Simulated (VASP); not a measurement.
# Te with and without spin-orbit coupling, part 3 of 4

What does spin-orbit coupling change in Te, and what does it cost? All runs use LDA. The start is a computed cell from the Materials Project.

VASP 6.6.1, plane waves and PAW; the level of theory is named at each step.

So far. Step 3 (Bands along the symmetry lines (LDA)): There is no gap at this level. Step 4 (Band structure (LDA + SOC)): There is no gap at this level. Without the coupling there was no gap either. The run took 3.5 times the core time, with 30 spinor bands against 22.

### Step 5. Total and projected DOS (LDA)

This step: LDA; plane waves and PAW (Te) (VASP 6.6.1).

Here the states are counted by energy and projected on the atoms.

Input file INCAR:

```
SYSTEM = Te
PREC = Accurate
ENCUT = 400
EDIFF = 1E-06
NELM = 100
ISMEAR = -5
SIGMA = 0.05
LREAL = .FALSE.
ALGO = Normal
GGA = CA
NBANDS = 22
LORBIT = 11
LWAVE = .FALSE.
LCHARG = .FALSE.
KPAR = 4
NEDOS = 2001
```

Input file POSCAR:

```
Te
1.0
    3.8202894285     -2.1482026000      0.0000000000
    3.8202894285      2.1482026000      0.0000000000
   -0.0942908673      0.0000000000      5.9760906531
Te
3
Direct
    0.6905533900      0.6905533900      0.6611905100
    0.3094466100      0.3094466100      0.3388094900
    0.0000000000      0.0000000000      0.0000000000
```

Input file KPOINTS:

```
Automatic mesh
0
Gamma
7 7 5
0 0 0
```

Potentials, in the order of the species: Te (LDA family, release 64).

Started as:

```sh
$ mpirun -np 4 vasp_std
```

The program printed:

```text
[... set-up lines as in an earlier step ...]
 entering main loop
       N       E                     dE             d eps       ncg     rms          rms(c)
DAV:   1     0.518099499725E+02    0.51810E+02   -0.51973E+03  3168   0.518E+02
DAV:   2    -0.787285676288E+01   -0.59683E+02   -0.57166E+02  4204   0.101E+02
DAV:   3    -0.112631230964E+02   -0.33903E+01   -0.33613E+01  3952   0.238E+01
DAV:   4    -0.113184593619E+02   -0.55336E-01   -0.55326E-01  3884   0.370E+00
DAV:   5    -0.113196671728E+02   -0.12078E-02   -0.12078E-02  4064   0.509E-01    0.124E+01
DAV:   6    -0.112908565631E+02    0.28811E-01   -0.32670E-02  3684   0.791E-01    0.759E+00
DAV:   7    -0.112848240391E+02    0.60325E-02   -0.27398E-02  3684   0.700E-01    0.615E-01
DAV:   8    -0.112844162392E+02    0.40780E-03   -0.28088E-03  3774   0.246E-01    0.239E-01
DAV:   9    -0.112842142409E+02    0.20200E-03   -0.35703E-04  3846   0.867E-02    0.101E-01
DAV:  10    -0.112842006712E+02    0.13570E-04   -0.13430E-04  3770   0.445E-02    0.295E-02
DAV:  11    -0.112841967128E+02    0.39584E-05   -0.18367E-05  3636   0.192E-02    0.142E-02
DAV:  12    -0.112841967744E+02   -0.61524E-07   -0.12112E-06  3070   0.483E-03
   1 F= -.11284197E+02 E0= -.11284197E+02  d E =0.000000E+00
```

The job ended after 31 s (4 MPI ranks of Intel Xeon Platinum 8259CL at 2.50GHz (Skylake/Cascade Lake), shared host; peak memory 0.78 GiB; 1.8 min of CPU time).

Parts of OUTCAR (step 5):

```text
   NELECT =      18.0000    total number of electrons

 E-fermi :   6.3032

 k-point     1 :       0.0000    0.0000    0.0000
  band No.  band energies     occupation
    ...
      5       3.6088      2.00000
      6       4.0458      2.00000
      7       4.2573      2.00000
      8       4.6658      2.00000
      9       4.8878      2.00000
     10       7.2494      0.00000
     11       7.2814      0.00000
     12       7.8163      0.00000
     13      10.9949      0.00000
     14      11.3933      0.00000
    ...

  Total       -1.6670903     -1.6212304     -1.7759869      0.0000000      0.0000000      0.0473617
  in kB      -27.2302131    -26.4811375    -29.0089275      0.0000000      0.0000000      0.7736045
  external PRESSURE =     -27.5734260 kB  Pullay stress =       0.0000000 kB

 POSITION                                       TOTAL-FORCE (eV/Angst)
 -----------------------------------------------------------------------------------
      5.21388      0.00000      3.95133        -0.056039      0.000000      0.003418
      2.33240      0.00000      2.02476         0.056039      0.000000     -0.003418
      0.00000      0.00000      0.00000        -0.000000      0.000000      0.000000
 -----------------------------------------------------------------------------------
    total drift:                               -0.000000     -0.000000     -0.000000

  FREE ENERGIE OF THE ION-ELECTRON SYSTEM (eV)
  ---------------------------------------------------
  free  energy   TOTEN  =       -11.2841967744 eV

  energy  without entropy=      -11.2841967744  energy(sigma->0) =      -11.28419677

[... 8 parts as in an earlier step ...]

[... 9 further parts left out ...]
```

Numbers from this step:

```yaml
scf_cycles: 12
bands: 22
free_energy_toten: -11.28 eV
fermi_energy: 6.303 eV
pressure: -2.757 GPa
```

The density of states has structure finer than the step of the table below, so its rows give means over 0.5 eV, whole bins alone (the curve runs from -12.0 to 6.26 eV). Peaks (eV: height): total -4.49: 3.43, -3.71: 3.73, -0.93: 2.81, 0.70: 3.07; Te p -4.49: 1.43, -3.71: 1.65, -0.93: 1.32, 0.70: 1.59; Te s -11.33: 1.77, -10.33: 1.77; Te d -0.93: 0.0477, 4.05: 0.274, 5.05: 0.367, 6.04: 0.313.

States under -12.0 eV and over 6.3 eV are left out. Table of density of states by energy, zero at the valence-band top; means over each step; values in states/eV/cell:

| energy (eV) | total | Te p | Te s | Te d |
| --- | --- | --- | --- | --- |
| -11.5 | 2.01 | 0.0360 | 1.32 | 0.00317 |
| -11.0 | 1.35 | 0.0263 | 0.900 | 0.00213 |
| -10.5 | 1.99 | 0.0362 | 1.39 | 0.00365 |
| -10.0 | 1.19 | 0.0242 | 0.854 | 0.00174 |
| -9.5 | 0.552 | 0.0116 | 0.408 | 3.0e-4 |
| -9.0 | 0.254 | 0.00422 | 0.196 | 0 |
| -8.5 | 0.0334 | 3.4e-4 | 0.0267 | 0 |
| -8.0 | 0 | 0 | 0 | 0 |
| -7.5 | 0 | 0 | 0 | 0 |
| -7.0 | 0 | 0 | 0 | 0 |
| -6.5 | 0 | 0 | 0 | 0 |
| -6.0 | 0.0411 | 0.0154 | 3.1e-4 | 3.5e-5 |
| -5.5 | 0.982 | 0.375 | 0.00917 | 0.00253 |
| -5.0 | 1.84 | 0.732 | 0.0208 | 0.00758 |
| -4.5 | 2.83 | 1.17 | 0.0454 | 0.0146 |
| -4.0 | 2.59 | 1.12 | 0.0551 | 0.0157 |
| -3.5 | 2.65 | 1.17 | 0.0606 | 0.0191 |
| -3.0 | 2.08 | 0.913 | 0.0664 | 0.0201 |
| -2.5 | 2.11 | 0.914 | 0.0798 | 0.0269 |
| -2.0 | 1.97 | 0.882 | 0.0726 | 0.0293 |
| -1.5 | 2.63 | 1.22 | 0.103 | 0.0413 |
| -1.0 | 2.72 | 1.27 | 0.115 | 0.0457 |
| -0.5 | 1.54 | 0.738 | 0.0702 | 0.0265 |
| 0.0 | 0.168 | 0.0835 | 0.00656 | 0.00315 |
| 0.5 | 2.20 | 1.13 | 0.0657 | 0.0480 |
| 1.0 | 2.88 | 1.53 | 0.0735 | 0.0615 |
| 1.5 | 2.54 | 1.41 | 0.0478 | 0.0501 |
| 2.0 | 2.02 | 1.17 | 0.0282 | 0.0393 |
| 2.5 | 1.71 | 0.971 | 0.0172 | 0.0461 |
| 3.0 | 0.906 | 0.379 | 0.00582 | 0.0565 |
| 3.5 | 1.15 | 0.188 | 0.00363 | 0.139 |
| 4.0 | 1.66 | 0.127 | 0.00451 | 0.243 |
| 4.5 | 0.784 | 0.0708 | 0.00203 | 0.112 |
| 5.0 | 1.72 | 0.120 | 0.00497 | 0.282 |
| 5.5 | 1.57 | 0.110 | 0.00384 | 0.271 |
| 6.0 | 1.48 | 0.100 | 0.00548 | 0.284 |

Force by atom:

```csv
atom,x (eV/Å),y (eV/Å),z (eV/Å),size
Te1,-0.0560,0.0000,0.0034,0.0561
Te2,0.0560,0.0000,-0.0034,0.0561
Te3,0.0000,0.0000,0.0000,0.0000
```

### Step 6. Density of states (LDA + SOC)

This step: LDA, spin-orbit coupling; plane waves and PAW (Te) (VASP 6.6.1).

Here the states are counted by energy and projected on the atoms.

INCAR, as its differences from that of step 5:

```diff
@@ -10,3 +10,8 @@
 GGA = CA
-NBANDS = 22
+LNONCOLLINEAR = .TRUE.
+MAGMOM = 0 0 0 0 0 0 0 0 0
+NBANDS = 30
+GGA_COMPAT = .FALSE.
+LASPH = .TRUE.
+LSORBIT = .TRUE.
 LORBIT = 11
```

POSCAR is that of step 5.

KPOINTS is that of step 5.

Started as:

```sh
$ mpirun -np 4 vasp_ncl
```

The program printed:

```text
[... set-up lines as in an earlier step ...]
 entering main loop
       N       E                     dE             d eps       ncg     rms          rms(c)
DAV:   1     0.656111686216E+02    0.65611E+02   -0.54642E+03  4320   0.774E+02
DAV:   2    -0.624558386774E+01   -0.71857E+02   -0.69145E+02  5640   0.138E+02
DAV:   3    -0.115836131586E+02   -0.53380E+01   -0.52750E+01  5328   0.390E+01
DAV:   4    -0.116928511523E+02   -0.10924E+00   -0.10910E+00  5286   0.661E+00
DAV:   5    -0.116953448226E+02   -0.24937E-02   -0.24929E-02  5112   0.104E+00    0.127E+01
DAV:   6    -0.116721820098E+02    0.23163E-01   -0.34825E-02  4944   0.109E+00    0.785E+00
DAV:   7    -0.116674071044E+02    0.47749E-02   -0.20274E-02  4890   0.793E-01    0.341E+00
DAV:   8    -0.116677722338E+02   -0.36513E-03   -0.27217E-03  5076   0.284E-01    0.298E-01
DAV:   9    -0.116675693915E+02    0.20284E-03   -0.29360E-04  4812   0.107E-01    0.161E-01
DAV:  10    -0.116674602149E+02    0.10918E-03   -0.26245E-04  4936   0.872E-02    0.521E-02
DAV:  11    -0.116674559765E+02    0.42384E-05   -0.34033E-05  4826   0.310E-02    0.208E-02
DAV:  12    -0.116674573137E+02   -0.13372E-05   -0.18113E-06  4712   0.879E-03    0.813E-03
DAV:  13    -0.116674595737E+02   -0.22600E-05   -0.74568E-07  2532   0.483E-03    0.444E-03
DAV:  14    -0.116674603162E+02   -0.74254E-06   -0.15081E-07  2478   0.246E-03
   1 F= -.11667460E+02 E0= -.11667460E+02  d E =0.000000E+00  mag=    -0.0000    -0.0000     0.0000
 -----------------------------------------------------------------------------
|                                                                             |
|           W    W    AA    RRRRR   N    N  II  N    N   GGGG   !!!           |
|           W    W   A  A   R    R  NN   N  II  NN   N  G    G  !!!           |
|           W    W  A    A  R    R  N N  N  II  N N  N  G       !!!           |
|           W WW W  AAAAAA  RRRRR   N  N N  II  N  N N  G  GGG   !            |
|           WW  WW  A    A  R   R   N   NN  II  N   NN  G    G                |
|           W    W  A    A  R    R  N    N  II  N    N   GGGG   !!!           |
|                                                                             |
|     Tetrahedron method does not include variations of the Fermi             |
|     occupations, so forces and stress will be inaccurate. We suggest        |
|     using a different smearing scheme ISMEAR = 1 or 2 for metals in         |
|     relaxations.                                                            |
|                                                                             |
 -----------------------------------------------------------------------------
```

The job ended after 1.8 min (4 MPI ranks; peak memory 1.6 GiB; 6.2 min of CPU time).

OUTCAR, selected parts (step 6):

```text
   NELECT =      18.0000    total number of electrons

 E-fermi :   6.2180

 k-point     1 :       0.0000    0.0000    0.0000
  band No.  band energies     occupation
    ...
     14       4.2971      1.00000
     15       4.7861      1.00000
     16       4.7861      1.00000
     17       4.9896      1.00000
     18       4.9896      1.00000
     19       6.6942      0.00000
     20       6.6942      0.00000
     21       7.6122      0.00000
     22       7.6122      0.00000
     23       8.0359      0.00000
    ...

  Total       -1.5976043     -1.4906339     -1.4549327      0.0000000      0.0000000      0.0296419
  in kB      -26.0952298    -24.3479783    -23.7648351      0.0000000      0.0000000      0.4841705
  external PRESSURE =     -24.7360144 kB  Pullay stress =       0.0000000 kB

 POSITION                                       TOTAL-FORCE (eV/Angst)
 -----------------------------------------------------------------------------------
      5.21388      0.00000      3.95133        -0.076137      0.000000      0.028418
      2.33240      0.00000      2.02476         0.076137      0.000000     -0.028418
      0.00000      0.00000      0.00000        -0.000000      0.000000     -0.000000
 -----------------------------------------------------------------------------------
    total drift:                                0.000000     -0.000000      0.000000

  FREE ENERGIE OF THE ION-ELECTRON SYSTEM (eV)
  ---------------------------------------------------
  free  energy   TOTEN  =       -11.6674603162 eV

  energy  without entropy=      -11.6674603162  energy(sigma->0) =      -11.66746032

 Spin-Orbit-Coupling matrix elements
 Ion:    1  E_soc:     -0.2541481
 Ion:    2  E_soc:     -0.2541481
 Ion:    3  E_soc:     -0.2608890

 magnetization (y)
# of ion       s       p       d       tot
------------------------------------------
    1       -0.000   0.000  -0.000  -0.000
    2       -0.000   0.000  -0.000  -0.000
    3       -0.000  -0.000   0.000  -0.000
--------------------------------------------------
tot         -0.000   0.000  -0.000  -0.000

[... 10 parts as in an earlier step ...]

[... 9 further parts left out ...]
```

With tetrahedra the forces and stress of a metal are not exact derivatives of the energy.

Numbers from this step:

```yaml
scf_cycles: 14
bands: 30
free_energy_toten: -11.67 eV
fermi_energy: 6.218 eV
pressure: -2.474 GPa
dos_at_the_fermi_level: 0.2049 states/eV/cell
```

On-site spin-orbit energy by atom:

```csv
atom,on-site spin-orbit energy (eV)
Te1,-0.254
Te2,-0.254
Te3,-0.261
```

The density of states has structure finer than the step of the table below, so its rows give means over 1 eV, whole bins alone (the curve runs from -12.0 to 2.72 eV). Peaks (eV: height): total -4.5: 3.48, -3.6: 3.06, -0.8: 2.76, 1.1: 2.92; Te p -4.5: 1.46, -3.6: 1.34, -0.8: 1.30, 1.1: 1.54; Te s -11.8: 1.43, -11.2: 1.80, -10.2: 1.75; Te d -0.8: 0.0477, 1.1: 0.0661, 2.5: 0.0544.

States under -12.0 eV and over 2.7 eV are left out. The density of states by energy, zero at the Fermi level; means over each step; values in states/eV/cell:

```csv
energy (eV),total,Te p,Te s,Te d
-11,1.73,0.0326,1.15,0.00276
-10,1.45,0.0281,1.03,0.00237
-9,0.315,0.00596,0.238,7.1e-5
-8,0.00199,1.4e-5,0.00159,0
-7,0,0,0,0
-6,0.127,0.0479,0.00106,2.2e-4
-5,1.86,0.749,0.0224,0.00745
-4,2.75,1.19,0.0566,0.0162
-3,2.10,0.922,0.0654,0.0195
-2,2.11,0.941,0.0799,0.0293
-1,2.49,1.16,0.101,0.0416
0,0.828,0.408,0.0327,0.0153
1,2.57,1.35,0.0692,0.0559
2,2.19,1.23,0.0343,0.0465
```

Force by atom:

```csv
atom,x (eV/Å),y (eV/Å),z (eV/Å),size
Te1,-0.0761,0.0000,0.0284,0.0813
Te2,0.0761,0.0000,-0.0284,0.0813
Te3,0.0000,0.0000,0.0000,0.0000
```

Of the states within 0.3 eV of the Fermi level, the largest shares in the PAW spheres are Te p 49 %. The rest lies in smaller channels or between the spheres.

### Rerun: a gap that belongs to the k mesh

The gap of the density-of-states run in step 5 is read on a 7×7×5 mesh. A mesh only samples the bands, so where they touch or overlap between its points it shows a gap that is too wide, or isn't there at all.

The rerun has a denser mesh, with multiples of six so that it holds the zone's halves and thirds. Changes to INCAR:

```diff
-KPAR = 4
+KPAR = 1
```

KPOINTS:

```
Automatic mesh
0
Gamma
36 36 24
0 0 0
```

VASP rounds the bands to 32 for these ranks. Started by `mpirun -np 16 vasp_std`, it ends with:

```text
DAV:  11    -0.112893001456E+02   -0.49306E-05   -0.31118E-05657408   0.160E-02    0.145E-02
DAV:  12    -0.112892989717E+02    0.11740E-05   -0.10251E-06700688   0.330E-03    0.525E-03
DAV:  13    -0.112892985163E+02    0.45533E-06   -0.12260E-07482496   0.101E-03
   1 F= -.11289299E+02 E0= -.11289299E+02  d E =0.000000E+00
```

The runs side by side:

| run | k mesh | gap (eV) | wall time |
| --- | --- | --- | --- |
| first run | 7×7×5 | 0.024 | 31 s |
| the same again | 7×7×5 | 0.024 | 9.3 s |
| test | 12×12×12 | 0.000 | 43 s |
| test | 24×24×18 | 0.000 | 3.6 min |
| rerun | 36×36×24 | 0.000 | 40 min |

The last two rows agree within 0.001 eV, so these results are converged in this setting to about that. The first run was on 4 MPI ranks of Intel Xeon Platinum 8259CL at 2.50GHz (Skylake/Cascade Lake), shared host. The new runs used another build of VASP 6.6.1, on 16 MPI ranks of AMD EPYC (Zen 3) in a virtual machine, shared host.

The gap goes from 0.024 to 0.000 eV. So there is no gap. The new values replace the first ones. The other numbers above are still those of the first settings.

(Continued in part 4 of 4.)

[Lines on the potential files, build, host, timing and source positions are cut from VASP's logs without a mark.]

[Logs are printed without paths, hosts, clocks, repeated set-up lines and the standing remarks that a program may print on its own settings, such as how far it seeks lower states.]

[Hosts, paths, dates, database ids (printed as entryN), source tags and the programs' standing remarks are cut or masked in the printed files.]

[In band tables of VASP the shares of atoms and orbitals are scaled to a sum of 1 inside the atoms' spheres.]
